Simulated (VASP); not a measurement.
# TiSn (P1) in VASP: relaxation of cell and atoms with PBE

Aim: the relaxation of cell and atoms of TiSn with PBE.

Program: VASP 6.6.1. These are calculated values, not measurements. Logs are shortened: lines on timing, memory, paths and dates and some standing lists are left out, and cuts for length are marked.

### 1 Starting point

The typed cell holds 8 atoms: a = 6.215 Å, b = 6.275 Å, c = 4.193 Å, α = 93.30°, β = 89.26°, γ = 99.95°.

The cell was built by a generator and needn't be a form met in nature.

### 2 Relaxation of cell and atoms, PBE

File INCAR:

```
SYSTEM = TiSn
  ALGO = Fast
  EDIFF = 1E-5
  EDIFFG = -0.03
  ENCUT = 520
  GGA = PE
  IBRION = 2
  ISIF = 3
  ISMEAR = 0
  ISYM = 0
  KPAR = 4
  LASPH = .True.
  LCHARG = .False.
  LREAL = Auto
  LWAVE = .False.
  NELM = 80
  NSW = 110
  PREC = Normal
  SIGMA = 0.15
```

File KPOINTS:

```
k-points
0
Gamma
  4 4 6
  0 0 0
```

File POSCAR:

```
TiSn
1.0
    3.9927742000     -4.7619856100      0.0409212100
    4.0383376900      4.7999985800     -0.1824550900
   -0.0723985200     -0.0953281400      4.1911776700
Ti Sn
4 4
Direct
    0.2430428400      0.2455969700      0.0109264700
    0.2519988800      0.7301854400      0.0151134400
    0.7391332600      0.2446279400      0.0324303500
    0.7640623900      0.7557366000      0.0119267300
    0.9828888500      0.9937276200      0.5150788700
    0.9904196000      0.4760716900      0.5124285400
    0.5027161300      0.0116029600      0.4718890500
    0.5170192700      0.5124164500      0.4921647300
```

Potentials or basis: VASP PAW PBE potentials, release 64 (Ti_sv, Sn_d).

Run with:

```
cat potpaw_PBE.64/Ti_sv/POTCAR potpaw_PBE.64/Sn_d/POTCAR > POTCAR
mpirun -np 4 vasp_std > vasp.out
```

OUTCAR:

```text
SYSTEM = TiSn
   EDIFF = 1E-5
   EDIFFG = -0.03
   ENCUT = 520
   GGA = PE
   IBRION = 2
   ISIF = 3
   ISMEAR = 0
   ISYM = 0
   LASPH = .True.
   LREAL = Auto
   NELM = 80
   NSW = 110
   PREC = Normal

 ion  position               nearest neighbor table
   1  0.243  0.246  0.011-   5 2.87   8 2.91   5 3.00   6 3.05   7 3.12   8 3.13   6 3.18   7 3.20

   2  0.252  0.730  0.015-   7 2.82   6 2.90   6 2.99   8 3.12   8 3.12   7 3.19   5 3.22
   3  0.739  0.245  0.032-   7 2.68   6 2.75   7 2.96   6 2.97   8 2.97   5 3.13   5 3.18
   4  0.764  0.756  0.012-   5 2.75   5 2.83   8 2.86   8 2.89   7 3.07   6 3.13   6 3.29
   5  0.983  0.994  0.515-   4 2.75   4 2.83   1 2.87   1 3.00   7 3.01   6 3.02   3 3.13   3 3.18
                             7 3.22   2 3.22   6 3.26
   6  0.990  0.476  0.512-   3 2.75   2 2.90   3 2.97   2 2.99   8 2.99   5 3.02   1 3.05   4 3.13
                             1 3.18   8 3.24   5 3.26   4 3.29
   7  0.503  0.012  0.472-   3 2.68   2 2.82   3 2.96   5 3.01   4 3.07   1 3.12   8 3.12   8 3.16
                             2 3.19   1 3.20   5 3.22
   8  0.517  0.512  0.492-   4 2.86   4 2.89   1 2.91   3 2.97   6 2.99   2 3.12   2 3.12   7 3.12
                             1 3.13   7 3.16   6 3.24

IMPORTANT INFORMATION: All symmetrisations will be switched off!
NOSYMM: (Re-)initialisation of all symmetry stuff for point group C_1.

----------------------------------------------------------------------------------------

                                     Primitive cell

  volume of cell :     160.7898

  direct lattice vectors                    reciprocal lattice vectors
     3.992774200 -4.761985610  0.040921210     0.125009503 -0.105181925 -0.000232940
     4.038337690  4.799998580 -0.182455090     0.124102562  0.104094837  0.004511383
    -0.072398520 -0.095328140  4.191177670     0.004182024  0.005558534  0.238795092

  length of vectors
     6.214533555  6.275463929  4.192886746     0.163372787  0.162041765  0.238896385

  position of ions in fractional coordinates (direct lattice)
     0.243042840  0.245596970  0.010926470
     0.251998880  0.730185440  0.015113440
     0.739133260  0.244627940  0.032430350
     0.764062390  0.755736600  0.011926730
     0.982888850  0.993727620  0.515078870
     0.990419600  0.476071690  0.512428540
     0.502716130  0.011602960  0.471889050
     0.517019270  0.512416450  0.492164730

  ion indices of the primitive-cell ions
   primitive index   ion index
                 1           1
                 2           2
                 3           3
                 4           4
                 5           5
                 6           6
                 7           7
                 8           8

----------------------------------------------------------------------------------------

 KPOINTS: k-points

Automatic generation of k-mesh.
 Grid dimensions read from file:
 generate k-points for:    4    4    6

 Generating k-lattice:

  Cartesian coordinates                     Fractional coordinates (reciprocal lattice)
     0.031252376 -0.026295481 -0.000058235     0.250000000 -0.000000000  0.000000000
     0.031025640  0.026023709  0.001127846     0.000000000  0.250000000  0.000000000
     0.000697004  0.000926422  0.039799182     0.000000000 -0.000000000  0.166666667

  Length of vectors
     0.040843197  0.040510441  0.039816064

  Shift w.r.t. Gamma in fractional coordinates (k-lattice)
     0.000000000  0.000000000  0.000000000

 Subroutine IBZKPT returns following result:
 ===========================================

 Found     52 irreducible k-points:

 Following reciprocal coordinates:
            Coordinates               Weight
  0.000000  0.000000  0.000000      1.000000
  0.250000 -0.000000 -0.000000      2.000000
  0.500000 -0.000000 -0.000000      1.000000
 -0.000000  0.250000  0.000000      2.000000
  0.250000  0.250000  0.000000      2.000000
  0.500000  0.250000 -0.000000      2.000000
[... 16 lines left out ...]
 -0.000000 -0.250000  0.166667      2.000000
  0.250000 -0.250000  0.166667      2.000000
 [... further k-points ...]
   k-points           NKPTS =     52   k-points in BZ     NKDIM =     52   number of bands    NBANDS=     62
   number of dos      NEDOS =    301   number of ions     NIONS =      8
   total plane-waves  NPLWV =  31104
   dimension x,y,z NGX =    36 NGY =   36 NGZ =   24
   dimension x,y,z NGXF=    72 NGYF=   72 NGZF=   48
   ions per type =               4   4
   NGX,Y,Z   is equivalent  to a cutoff of   9.63,  9.54,  9.52 a.u.
   NGXF,Y,Z  is equivalent  to a cutoff of  19.26, 19.07, 19.03 a.u.
 SYSTEM =  TiSn
   PREC   = normal    normal or accurate (medium, high low for compatibility)
   ISTART =      0    job   : 0-new  1-cont  2-samecut
   ICHARG =      2    charge: 1-file 2-atom 10-const
   ISPIN  =      1    spin polarized calculation?
   LNONCOLLINEAR =      F non collinear calculations
   LSORBIT =      F    spin-orbit coupling
   LASPH  =      T    aspherical Exc in radial PAW
   ENCUT  =  520.0 eV  38.22 Ry    6.18 a.u.  11.55 11.67  7.80*2*pi/ulx,y,z
   NELM   =     80;   NELMIN=  2; NELMDL= -5     # of ELM steps
   EDIFF  = 0.1E-04   stopping-criterion for ELM
   LREAL  =      T    real-space projection
   EDIFFG = -.3E-01   stopping-criterion for IOM
   NSW    =    110    number of steps for IOM
   IBRION =      2    ionic relax: 0-MD 1-quasi-New 2-CG
   NFREE  =      1    steps in history (QN), initial steepest desc. (CG)
   ISIF   =      3    stress and relaxation
   ISYM   =      0    0-nonsym 1-usesym 2-fastsym
   POTIM  = 0.5000    time-step for ionic-motion
   TEBEG  =    0.0;   TEEND  =   0.0 temperature during run
   PSTRESS=    0.0 pullay stress
   NELECT =     104.0000    total number of electrons
   NUPDOWN=      -1.0000    fix difference up-down
   EMIN   =  10.00;   EMAX   =-10.00  energy-range for DOS
   EFERMI =   0.00;   METHOD = LEGACY
   ISMEAR =     0;   SIGMA  =   0.15  broadening in eV -4-tet -1-fermi 0-gaus
   EFERMI_NEDOS =   21; number of points for ismear=-14 and -15
   IALGO  =     68    algorithm
   IMIX   =      4    mixing-type and parameters
     AMIX     =   0.40;   BMIX     =  1.00
     AMIX_MAG =   1.60;   BMIX_MAG =  1.00
  volume/ion in A,a.u.               =      20.10       135.63
  Fermi-wavevector in a.u.,A,eV,Ry     =   1.415793  2.675461 27.272469  2.004470
  Thomas-Fermi vector in A             =   2.537195
   LORBIT       =      0    0 simple, 1 ext, 2 COOP (PROOUT), +10 PAW based schemes
   GGA     = PE    functional components
   LHFCALC =     F    Hartree Fock is set to
   AEXX    =    0.0000 exact exchange contribution
   IVDW    =     0    specifies the selected vdW correction
   LEPSILON=     F    determine dielectric tensor
   LRPA    =     F    only Hartree local field effects (RPA)
 conjugate gradient relaxation of ions
 non-spin polarized calculation
 RMM-DIIS sequential band-by-band and
 Gauss-broadening in eV      SIGMA  =   0.15
  energy-cutoff  :      520.00
  volume of cell :      160.79
 maximum number of plane-waves:      4352
   NGX = 23   NGY = 23   NGZ = 15

--------------------------------------- Ionic step        1  -------------------------------------------

 number of electron     103.9999995 magnetization

 Free energy of the ion-electron system (eV)
  ---------------------------------------------------
  entropy T*S    EENTRO =        -0.07955723
  ext. energy  EPLUGINS =         0.00000000
  ---------------------------------------------------
  free energy    TOTEN  =       -47.96646701 eV

  energy without entropy =      -47.88690978  energy(sigma->0) =      -47.92668840

------------------------ aborting loop because EDIFF is reached ----------------------------------------

  FORCE on cell =-STRESS in cart. coord.  units (eV):
  Direction    XX          YY          ZZ          XY          YZ          ZX
  --------------------------------------------------------------------------------------
  -------------------------------------------------------------------------------------
  Total        1.0759254      0.3056546     -0.8063827     -0.4240236     -0.6601055      2.2164652
  in kB       10.7209742      3.0456707     -8.0351366     -4.2251495     -6.5775696     22.0857924
  external PRESSURE =       1.9105028 kB  Pullay stress =       0.0000000 kB
[... 29 lines left out ...]
--------------------------------------- Ionic step        2  -------------------------------------------

 number of electron     104.0000020 magnetization

------------------------ aborting loop EDIFF was not reached (unconverged)  ----------------------------

  FORCE on cell =-STRESS in cart. coord.  units (eV):
  Direction    XX          YY          ZZ          XY          YZ          ZX
  --------------------------------------------------------------------------------------
  -------------------------------------------------------------------------------------
  Total       -0.9126261     -0.6268402     -1.8603265     -0.1237061     -0.5497828      0.3314640
  in kB       -9.0644321     -6.2259350    -18.4772313     -1.2286800     -5.4605813      3.2921839
  external PRESSURE =     -11.2558662 kB  Pullay stress =       0.0000000 kB
[... 29 lines left out ...]
--------------------------------------- Ionic step        3  -------------------------------------------

 number of electron     103.9999991 magnetization

------------------------ aborting loop EDIFF was not reached (unconverged)  ----------------------------

  FORCE on cell =-STRESS in cart. coord.  units (eV):
  Direction    XX          YY          ZZ          XY          YZ          ZX
  --------------------------------------------------------------------------------------
  -------------------------------------------------------------------------------------
  Total       -1.4576106     -0.9122544     -2.0049946     -0.0117358     -0.4641678     -0.7698606
  in kB      -14.4532727     -9.0456687    -19.8809851     -0.1163693     -4.6025625     -7.6337294
  external PRESSURE =     -14.4599755 kB  Pullay stress =       0.0000000 kB
[... 23 lines left out ...]
  FREE ENERGIE OF THE ION-ELECTRON SYSTEM (eV)
  ---------------------------------------------------
  free  energy   TOTEN  =       -48.3657364853 eV

  energy  without entropy=      -48.2909687463  energy(sigma->0) =      -48.32835262

[... ionic steps 4 to 14 ...]

--------------------------------------- Ionic step       15  -------------------------------------------

 number of electron     104.0000009 magnetization

------------------------ aborting loop because EDIFF is reached ----------------------------------------
[... 79 lines left out ...]
--------------------------------------- Ionic step       17  -------------------------------------------

 number of electron     104.0000013 magnetization

 Free energy of the ion-electron system (eV)
  ---------------------------------------------------
  entropy T*S    EENTRO =        -0.06028480
  ext. energy  EPLUGINS =         0.00000000
  ---------------------------------------------------
  free energy    TOTEN  =       -48.47142730 eV

  energy without entropy =      -48.41114250  energy(sigma->0) =      -48.44128490

 E-fermi :   9.7315     XC(G=0): -11.3818

 val. band max:        9.7295716485   @ k =   0.5000   0.2500   0.1667
 cond. band min:       9.7321335768   @ k =  -0.2500   0.5000   0.1667
 fundamental gap:      0.0025619283
 Fermi energy:         9.7314744952

 k-point     1 :       0.0000    0.0000    0.0000
  band No.  band energies     occupation
      1     -47.4114      2.00000
      2     -47.3951      2.00000
      3     -47.3950      2.00000
      4     -47.3798      2.00000
      5     -23.8104      2.00000
      6     -23.7939      2.00000
[... 1549 lines left out ...]
     61      11.4378      0.00000
     62      11.5355      0.00000

 [... further k-points ...]

------------------------ aborting loop because EDIFF is reached ----------------------------------------

  FORCE on cell =-STRESS in cart. coord.  units (eV):
  Direction    XX          YY          ZZ          XY          YZ          ZX
  --------------------------------------------------------------------------------------
  -------------------------------------------------------------------------------------
  Total       -0.0479320     -0.0796803     -0.0495092     -0.0057716      0.0523483      0.0880991
  in kB       -0.4825925     -0.8022428     -0.4984713     -0.0581103      0.5270560      0.8870051
  external PRESSURE =      -0.5944355 kB  Pullay stress =       0.0000000 kB
[... 23 lines left out ...]
  FREE ENERGIE OF THE ION-ELECTRON SYSTEM (eV)
  ---------------------------------------------------
  free  energy   TOTEN  =       -48.4714272961 eV

  energy  without entropy=      -48.4111424960  energy(sigma->0) =      -48.44128490

 reached required accuracy - stopping structural energy minimisation
```

Run time: 25 min. Hardware: 4 MPI ranks of Intel Xeon Platinum 8559C (Emerald Rapids), shared host; peak memory 0.4 GiB.

Results:

| Quantity | Value |
| --- | --- |
| Free energy | -48.4714 eV |
| Relaxed volume | 19.89 Å³/atom |
| Relaxed cell | a = 6.288 Å, b = 6.285 Å, c = 4.108 Å, α = 94.08°, β = 86.00°, γ = 100.18° |
| Space group after relaxing (to 0.05 Å) | C2/m (No. 12) |
| Energy gained by relaxing | 63.1 meV/atom |
| Ionic steps | 17 |
| Pressure after relaxing | -0.1 GPa |
| Largest force after relaxing | 0.025 eV/Å |
| Band gap on the k mesh | none (metal or under the smearing width) |

Forces on the atoms (eV/Å):
```
Ti  -0.004  0.005  0.003
Ti  -0.024  0.006 -0.006
Ti   0.011  0.004  0.007
Ti   0.010  0.011  0.002
Sn   0.014 -0.012 -0.004
Sn   0.008  0.009 -0.007
Sn  -0.006 -0.018  0.011
Sn  -0.008 -0.005 -0.007
```

The path:
```tsv
step	energy change (eV)	largest force (eV/Å)	pressure (GPa)	volume (Å³)
1	0.0000	1.7162	0.19	160.79
2	-0.3440	0.7312	-1.13	161.31
3	-0.3993	0.3901	-1.45	161.58
4	-0.4425	0.3064	1.30	156.95
5	-0.4431	0.3100	1.09	157.37
6	-0.4757	0.2509	0.43	158.35
7	-0.4813	0.2975	0.10	158.90
8	-0.4940	0.1889	-0.26	159.51
9	-0.4954	0.1185	-0.51	159.90
10	-0.5011	0.0909	0.25	158.64
11	-0.5010	0.0845	0.24	158.73
12	-0.5038	0.0563	-0.05	159.20
13	-0.5040	0.0650	-0.02	159.13
14	-0.5041	0.0607	-0.05	159.14
15	-0.5040	0.0568	-0.09	159.16
16	-0.5041	0.0632	-0.03	159.15
17	-0.5050	0.0255	-0.06	159.13
```

Final structure:
```cif
data_structure
_symmetry_space_group_name_H-M 'P 1'
_symmetry_Int_Tables_number 1
_cell_length_a 6.2881
_cell_length_b 6.2851
_cell_length_c 4.1083
_cell_angle_alpha 94.084
_cell_angle_beta 85.999
_cell_angle_gamma 100.184
_cell_volume 159.13
loop_
_atom_site_label
_atom_site_type_symbol
_atom_site_fract_x
_atom_site_fract_y
_atom_site_fract_z
_atom_site_occupancy
Ti1 Ti 0.24981 0.24586 0.00809 1
Ti2 Ti 0.25016 0.74632 0.00786 1
Ti3 Ti 0.74950 0.24568 0.00784 1
Ti4 Ti 0.74941 0.74506 0.00795 1
Sn1 Sn 0.99738 0.99609 0.50772 1
Sn2 Sn 0.99904 0.49598 0.50788 1
Sn3 Sn 0.49753 0.99778 0.50677 1
Sn4 Sn 0.49845 0.49719 0.50785 1
```

Levels at points of the mesh, in eV from the Fermi level:
| k point | band 50 | band 51 | band 52 | band 53 | band 54 | band 55 |
| --- | --- | --- | --- | --- | --- | --- |
| (0.00, 0.00, 0.00) | -0.77 | -0.77 | -0.70 | -0.20 | 0.14 | 0.99 |
| (0.50, 0.00, 0.00) | -1.01 | -0.83 | -0.82 | 0.29 | 0.30 | 0.47 |
| (0.00, 0.50, 0.00) | -1.01 | -0.83 | -0.82 | 0.29 | 0.30 | 0.47 |
| (0.50, 0.50, 0.00) | -1.19 | -0.61 | -0.61 | 0.14 | 0.14 | 0.46 |
| (0.00, 0.00, 0.50) | -1.38 | -0.70 | 0.15 | 0.35 | 1.00 | 1.01 |
| (0.50, 0.00, 0.50) | -0.48 | -0.39 | -0.38 | 0.39 | 0.40 | 0.68 |
| (0.00, 0.50, 0.50) | -0.48 | -0.39 | -0.38 | 0.39 | 0.40 | 0.68 |
| (0.50, 0.50, 0.50) | -0.76 | 0.12 | 0.12 | 0.44 | 0.45 | 0.47 |

A closer look at the VASP input:

The output of the VASP run above holds a warning:

```
You have a (more or less) 'small supercell' and for smaller cells
it is recommended to use the reciprocal-space projection scheme!
The real-space optimization is not efficient for small cells and it
is also less accurate ...
Therefore, set LREAL=.FALSE. in the INCAR file.
```

LREAL = Auto evaluates the projectors on a real-space grid. That approximation is meant to save time in large cells, and LREAL = .FALSE. avoids its error.

The run was repeated with this line in the INCAR, and nothing else changed:

```
LREAL = .FALSE.
```

The warning no longer appears.

|  | first run | second run |
| --- | --- | --- |
| energy per atom, σ → 0 (eV) | -6.0552 | -6.0541 |
| relaxed volume per atom (Å³) | 19.89 | 19.89 |
| relaxed length of the first cell vector (Å) | 6.288 | 6.283 |
| relaxed length of the second cell vector (Å) | 6.285 | 6.285 |
| relaxed length of the third cell vector (Å) | 4.108 | 4.111 |

Here the values hardly move, which could only be known by checking.

Both runs used VASP 6.6.1, the later one in a build with local bug fixes. The second took 83 min on one core of an Intel Xeon 6975P-C, on a shared host.
